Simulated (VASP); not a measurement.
# Al8O in VASP: relaxation of the atoms with PBE

Aim: the relaxation of the atoms of Al8O with PBE.

Program: VASP 6.6.1. These are calculated values, not measurements. Logs are shortened: lines on timing, memory, paths and dates and some standing lists are left out, and cuts for length are marked.

### 1 The cell of the first run

The cell holds a slab with vacuum, 9 atoms: a = 2.854 Å, b = 2.854 Å, c = 31.975 Å, α = 90.00°, β = 90.00°, γ = 120.00°.

### 2 Relaxation of the atoms, PBE

Input file INCAR:

```
PREC = Accurate
ENCUT = 520
EDIFF = 1E-6
ISMEAR = 0
SIGMA = 0.1
LREAL = F
LASPH = T
NELM = 80
ALGO = Fast
ISIF = 2
LWAVE = F
LCHARG = F
LDIPOL = T
IDIPOL = 3
DIPOL = 0.5 0.5 0.416
GGA = PE
IBRION = 2
NSW = 36
EDIFFG = -0.025
```

Input file KPOINTS:

```
regular mesh
0
Gamma
  9 9 1
```

Input file POSCAR:

```
Al8O
1.0
    2.8535431553      0.0000000000      0.0000000000
   -1.4267715777      2.4712408633      0.0000000000
    0.0000000000      0.0000000000     31.9749292464
Al O
8 1
Selective dynamics
Direct
    0.3333333333      0.6666666667      0.1250980094  F F F
    0.0000000000      0.0000000000      0.1984481215  F F F
    0.6666666667      0.3333333333      0.2717982335  F F F
    0.0000000000      0.0000000000      0.3451483456  F F F
    0.3333333333      0.6666666667      0.4179223920  F F F
    0.0000000000      0.0000000000      0.4916598235  F F F
    0.6666666667      0.3333333333      0.5654146328  F F F
    0.0000000000      0.0000000000      0.6403432229  F F F
    0.0000000000      0.1666666667      0.6911691225  F F T
```

Potentials or basis: VASP PAW PBE potentials, release 64 (Al, O).

Started as:

```sh
$ cat potpaw_PBE.64/Al/POTCAR potpaw_PBE.64/O/POTCAR > POTCAR
$ mpirun -np 1 vasp_std > vasp.out
```

OUTCAR:

```text
PREC = Accurate
   ENCUT = 520
   EDIFF = 1E-6
   ISMEAR = 0
   LREAL = F
   LASPH = T
   NELM = 80
   ISIF = 2
   GGA = PE
   IBRION = 2
   NSW = 36
   EDIFFG = -0.025

 ion  position               nearest neighbor table
   1  0.333  0.667  0.125-   2 2.87   2 2.87   2 2.87
   2  0.000  0.000  0.198-   3 2.87   3 2.87   3 2.87   1 2.87   1 2.87   1 2.87
   3  0.667  0.333  0.272-   2 2.87   2 2.87   2 2.87   4 2.87   4 2.87   4 2.87
   4  0.000  0.000  0.345-   5 2.85   5 2.85   5 2.85   3 2.87   3 2.87   3 2.87
   5  0.333  0.667  0.418-   4 2.85   4 2.85   4 2.85   6 2.88   6 2.88   6 2.88
   6  0.000  0.000  0.492-   5 2.88   5 2.88   5 2.88   7 2.88   7 2.88   7 2.88
   7  0.667  0.333  0.565-   6 2.88   6 2.88   6 2.88   8 2.91   8 2.91   8 2.91
   8  0.000  0.000  0.640-   9 1.69   7 2.91   7 2.91   7 2.91
   9  0.000  0.167  0.691-   8 1.69

  LATTYP: Found a hexagonal cell.
 ALAT       =     2.8535431553
 C/A-ratio  =    11.2053427988

  Lattice vectors:

 A1 = (   2.8535431553,   0.0000000000,   0.0000000000)
 A2 = (  -1.4267715777,   2.4712408633,   0.0000000000)
 A3 = (   0.0000000000,   0.0000000000,  31.9749292464)

Analysis of symmetry for initial positions (statically):
=====================================================================
 Subroutine PRICEL returns:
 Original cell was already a primitive cell.

 Routine SETGRP: Setting up the symmetry group for a
 hexagonal supercell.

 Subroutine GETGRP returns: Found  1 space group operations
 (whereof  1 operations were pure point group operations)
 out of a pool of 24 trial point group operations.

The static configuration has the point symmetry C_1 .

Analysis of symmetry for dynamics (positions and initial velocities):
=====================================================================
 Subroutine PRICEL returns:
 Original cell was already a primitive cell.

 Routine SETGRP: Setting up the symmetry group for a
 hexagonal supercell.

 Subroutine GETGRP returns: Found  1 space group operations
 (whereof  1 operations were pure point group operations)
 out of a pool of 24 trial point group operations.

The dynamic configuration has the point symmetry C_1 .

Analysis of constrained symmetry for selective dynamics:
=====================================================================
 Subroutine PRICEL returns:
 Original cell was already a primitive cell.

 Routine SETGRP: Setting up the symmetry group for a
 hexagonal supercell.

 Subroutine GETGRP returns: Found  1 space group operations
 (whereof  1 operations were pure point group operations)
 out of a pool of 24 trial point group operations.

The constrained configuration has the point symmetry C_1 .

 Subroutine INISYM returns: Found  1 space group operations
 (whereof  1 operations are pure point group operations),
 and found     1 'primitive' translations

----------------------------------------------------------------------------------------

                                     Primitive cell

  volume of cell :     225.4806

  direct lattice vectors                    reciprocal lattice vectors
     2.853543155  0.000000000  0.000000000     0.350441520  0.202327506  0.000000000
    -1.426771578  2.471240863  0.000000000     0.000000000  0.404655012  0.000000000
     0.000000000  0.000000000 31.974929246     0.000000000  0.000000000  0.031274502

  length of vectors
     2.853543155  2.853543155 31.974929246     0.404655012  0.404655012  0.031274502

  position of ions in fractional coordinates (direct lattice)
     0.333333333  0.666666667  0.125098009
     0.000000000  0.000000000  0.198448122
     0.666666667  0.333333333  0.271798234
     0.000000000  0.000000000  0.345148346
     0.333333333  0.666666667  0.417922392
     0.000000000  0.000000000  0.491659824
     0.666666667  0.333333333  0.565414633
     0.000000000  0.000000000  0.640343223
     0.000000000  0.166666667  0.691169122

  ion indices of the primitive-cell ions
   primitive index   ion index
                 1           1
                 2           2
                 3           3
                 4           4
                 5           5
                 6           6
                 7           7
                 8           8
                 9           9

----------------------------------------------------------------------------------------

 KPOINTS: regular mesh

Automatic generation of k-mesh.
 Grid dimensions read from file:
 generate k-points for:    9    9    1

 Generating k-lattice:

  Cartesian coordinates                     Fractional coordinates (reciprocal lattice)
     0.038937947  0.022480834  0.000000000     0.111111111  0.000000000  0.000000000
     0.000000000  0.044961668  0.000000000     0.000000000  0.111111111  0.000000000
     0.000000000  0.000000000  0.031274502     0.000000000  0.000000000  1.000000000

  Length of vectors
     0.044961668  0.044961668  0.031274502

  Shift w.r.t. Gamma in fractional coordinates (k-lattice)
     0.000000000  0.000000000  0.000000000

 Subroutine IBZKPT returns following result:
 ===========================================

 Found     41 irreducible k-points:

 Following reciprocal coordinates:
            Coordinates               Weight
  0.000000  0.000000  0.000000      1.000000
  0.111111  0.000000  0.000000      2.000000
  0.000000  0.111111  0.000000      2.000000
 -0.111111  0.111111  0.000000      2.000000
  0.222222 -0.000000  0.000000      2.000000
  0.000000  0.222222  0.000000      2.000000
[... 16 lines left out ...]
  0.333333  0.111111  0.000000      2.000000
 -0.111111  0.444444  0.000000      2.000000
 [... further k-points ...]
   k-points           NKPTS =     41   k-points in BZ     NKDIM =     41   number of bands    NBANDS=     20
   number of dos      NEDOS =    301   number of ions     NIONS =      9
   total plane-waves  NPLWV = 138240
   dimension x,y,z NGX =    24 NGY =   24 NGZ =  240
   dimension x,y,z NGXF=    48 NGYF=   48 NGZF=  480
   ions per type =               8   1
   NGX,Y,Z   is equivalent  to a cutoff of  13.98, 13.98, 12.48 a.u.
   NGXF,Y,Z  is equivalent  to a cutoff of  27.96, 27.96, 24.96 a.u.
 SYSTEM =  unknown system
   PREC   = accura    normal or accurate (medium, high low for compatibility)
   ISTART =      0    job   : 0-new  1-cont  2-samecut
   ICHARG =      2    charge: 1-file 2-atom 10-const
   ISPIN  =      1    spin polarized calculation?
   LNONCOLLINEAR =      F non collinear calculations
   LSORBIT =      F    spin-orbit coupling
   LASPH  =      T    aspherical Exc in radial PAW
   ENCUT  =  520.0 eV  38.22 Ry    6.18 a.u.   5.31  5.31 59.45*2*pi/ulx,y,z
   NELM   =     80;   NELMIN=  2; NELMDL= -5     # of ELM steps
   EDIFF  = 0.1E-05   stopping-criterion for ELM
   LREAL  =      F    real-space projection
   EDIFFG = -.3E-01   stopping-criterion for IOM
   NSW    =     36    number of steps for IOM
   IBRION =      2    ionic relax: 0-MD 1-quasi-New 2-CG
   NFREE  =      1    steps in history (QN), initial steepest desc. (CG)
   ISIF   =      2    stress and relaxation
   ISYM   =      2    0-nonsym 1-usesym 2-fastsym
   POTIM  = 0.5000    time-step for ionic-motion
   TEBEG  =    0.0;   TEEND  =   0.0 temperature during run
   PSTRESS=    0.0 pullay stress
   NELECT =      30.0000    total number of electrons
   NUPDOWN=      -1.0000    fix difference up-down
   EMIN   =  10.00;   EMAX   =-10.00  energy-range for DOS
   EFERMI =   0.00;   METHOD = LEGACY
   ISMEAR =     0;   SIGMA  =   0.10  broadening in eV -4-tet -1-fermi 0-gaus
   EFERMI_NEDOS =   21; number of points for ismear=-14 and -15
   IALGO  =     68    algorithm
   IMIX   =      4    mixing-type and parameters
     AMIX     =   0.40;   BMIX     =  1.00
     AMIX_MAG =   1.60;   BMIX_MAG =  1.00
  volume/ion in A,a.u.               =      25.05       169.07
  Fermi-wavevector in a.u.,A,eV,Ry     =   0.835755  1.579348  9.503480  0.698486
  Thomas-Fermi vector in A             =   1.949366
   LORBIT       =      0    0 simple, 1 ext, 2 COOP (PROOUT), +10 PAW based schemes
   GGA     = PE    functional components
   LHFCALC =     F    Hartree Fock is set to
   AEXX    =    0.0000 exact exchange contribution
   IVDW    =     0    specifies the selected vdW correction
   LEPSILON=     F    determine dielectric tensor
   LRPA    =     F    only Hartree local field effects (RPA)
 conjugate gradient relaxation of ions
 non-spin polarized calculation
 RMM-DIIS sequential band-by-band and
 Gauss-broadening in eV      SIGMA  =   0.10
  energy-cutoff  :      520.00
  volume of cell :      225.48
 maximum number of plane-waves:      6109
 NGX is ok and might be reduce to    24
   NGX = 11   NGY = 11   NGZ =119

 dipolmoment           0.000000      0.000000     -0.014234 electrons x Angstroem

--------------------------------------- Ionic step        1  -------------------------------------------

 number of electron      30.0000000 magnetization

 Free energy of the ion-electron system (eV)
  ---------------------------------------------------
  ext. energy  EPLUGINS =         0.00000000
  ---------------------------------------------------
  free energy    TOTEN  =       -34.49325422 eV

  energy without entropy =      -34.46695855  energy(sigma->0) =      -34.48010639

------------------------ aborting loop because EDIFF is reached ----------------------------------------

  FORCE on cell =-STRESS in cart. coord.  units (eV):
  Direction    XX          YY          ZZ          XY          YZ          ZX
  --------------------------------------------------------------------------------------
  -------------------------------------------------------------------------------------
  Total       -0.2965630     -0.3696776     -0.5795395     -0.0789988      1.2100841     -0.6356923
  in kB       -2.1072615     -2.6267857     -4.1179825     -0.5613348      8.5983879     -4.5169829
  external PRESSURE =      -2.9506766 kB  Pullay stress =       0.0000000 kB
[... 71 lines left out ...]
  energy  without entropy=      -34.4737505662  energy(sigma->0) =      -34.48726978

--------------------------------------- Ionic step        3  -------------------------------------------

 number of electron      30.0000004 magnetization

 dipolmoment           0.000000      0.000000      0.216559 electrons x Angstroem

 Free energy of the ion-electron system (eV)
  ---------------------------------------------------
  ext. energy  EPLUGINS =         0.00000000
  ---------------------------------------------------
  free energy    TOTEN  =       -34.50090209 eV

  energy without entropy =      -34.47395669  energy(sigma->0) =      -34.48742939

 E-fermi :   1.9289     XC(G=0):  -6.8727

 val. band max:        1.8661173672   @ k =   0.4444   0.4444   0.0000
 cond. band min:       1.9517617090   @ k =   0.4444   0.4444   0.0000
 fundamental gap:      0.0856443417
 Fermi energy:         1.9289008914

 k-point     1 :       0.0000    0.0000    0.0000
  band No.  band energies     occupation
      1     -15.0851      2.00000
      2      -9.0533      2.00000
      3      -8.7316      2.00000
      4      -8.2411      2.00000
      5      -7.5056      2.00000
      6      -6.6505      2.00000
[... 12 lines left out ...]
     19       7.8898      0.00000
[... 513 lines left out ...]
      4      -4.4456      2.00000
      5      -3.7523      2.00000
      6      -2.9673      2.00000
[... 12 lines left out ...]
     19       3.3079      0.00000
     20       4.0365      0.00000

 [... further k-points ...]

------------------------ aborting loop because EDIFF is reached ----------------------------------------

 vacuum level on the upper side and lower side of the slab       (xc-potential included)         2.566        -2.923

  FORCE on cell =-STRESS in cart. coord.  units (eV):
  Direction    XX          YY          ZZ          XY          YZ          ZX
  --------------------------------------------------------------------------------------
  -------------------------------------------------------------------------------------
  Total       -0.1746542     -0.1947307      0.3316647     -0.1098882      1.4971773     -0.8000596
  in kB       -1.2410249     -1.3836808      2.3566808     -0.7808230     10.6383602     -5.6849128
  external PRESSURE =      -0.0893416 kB  Pullay stress =       0.0000000 kB

 VOLUME and BASIS-vectors are now :
 -----------------------------------------------------------------------------
  energy-cutoff  :      520.00
  volume of cell :      225.48
      direct lattice vectors                 reciprocal lattice vectors
     2.853543155  0.000000000  0.000000000     0.350441520  0.202327506  0.000000000
    -1.426771578  2.471240863  0.000000000     0.000000000  0.404655012  0.000000000
     0.000000000  0.000000000 31.974929246     0.000000000  0.000000000  0.031274502
[... 15 lines left out ...]
  FREE ENERGIE OF THE ION-ELECTRON SYSTEM (eV)
  ---------------------------------------------------
  free  energy   TOTEN  =       -34.5009020923 eV

  energy  without entropy=      -34.4739566890  energy(sigma->0) =      -34.48742939

 reached required accuracy - stopping structural energy minimisation

 vacuum level on the upper side and lower side of the slab        11.470         5.885
```

Wall time 26 min (1 thread of Oxide Virtual Turin-like, shared host); peak memory 0.44 GiB.

What came out:

| Quantity | Value |
| --- | --- |
| Free energy | -34.5009 eV |
| Energy gained by relaxing | 0.8 meV/atom |
| Ionic steps | 3 |

Step by step:
```csv
step,energy change (eV),largest force on free atoms (eV/Å),pressure (GPa)
1,0.0000,0.5879,-0.30
2,-0.0075,0.0756,0.03
3,-0.0076,0.0018,-0.01
```

Final structure:
```
CELL_PARAMETERS angstrom
2.85354 0.00000 0.00000
-1.42677 2.47124 0.00000
0.00000 0.00000 31.97493
ATOMIC_POSITIONS crystal
Al 0.33333 0.66667 0.12510
Al 0.00000 0.00000 0.19845
Al 0.66667 0.33333 0.27180
Al 0.00000 0.00000 0.34515
Al 0.33333 0.66667 0.41792
Al 0.00000 0.00000 0.49166
Al 0.66667 0.33333 0.56541
Al 0.00000 0.00000 0.64034
O 0.00000 0.16667 0.69038
```

Caveat: the highest band isn't always empty, so the run may have too few bands.

Follow-up:

The output of the VASP run above holds a warning:

```
Your highest band is occupied at some k-points! Unless you are
performing a calculation for an insulator or semiconductor, without
unoccupied bands, you have included TOO FEW BANDS!! Please increase
the parameter NBANDS in file INCAR to ensure that the highest band
is unoccupied at all k-points. It is always recommended to include
a few unoccupied bands to accelerate the convergence of
molecular-dynamics runs (even for insulators or semiconductors),
since the presence of unoccupied bands improves wavefunction
prediction and helps to suppress 'band-crossings'.
```

With 20 bands the highest one wasn't always empty. A run without an empty band can't tell whether further states should be occupied, and if they should, its results are off.

So the calculation was run again with this line in the INCAR, and nothing else changed:

```
NBANDS = 28
```

The warning no longer appears.

|  | first run | second run |
| --- | --- | --- |
| energy per atom, σ → 0 (eV) | -3.8319 | -3.8319 |
| pressure (GPa) | -0.01 | -0.01 |

Here the values hardly move, which could only be known by checking.

Both runs used VASP 6.6.1, the later one in a build with local bug fixes. The second took 14 min on one core of an Intel Xeon 6975P-C, on a shared host.
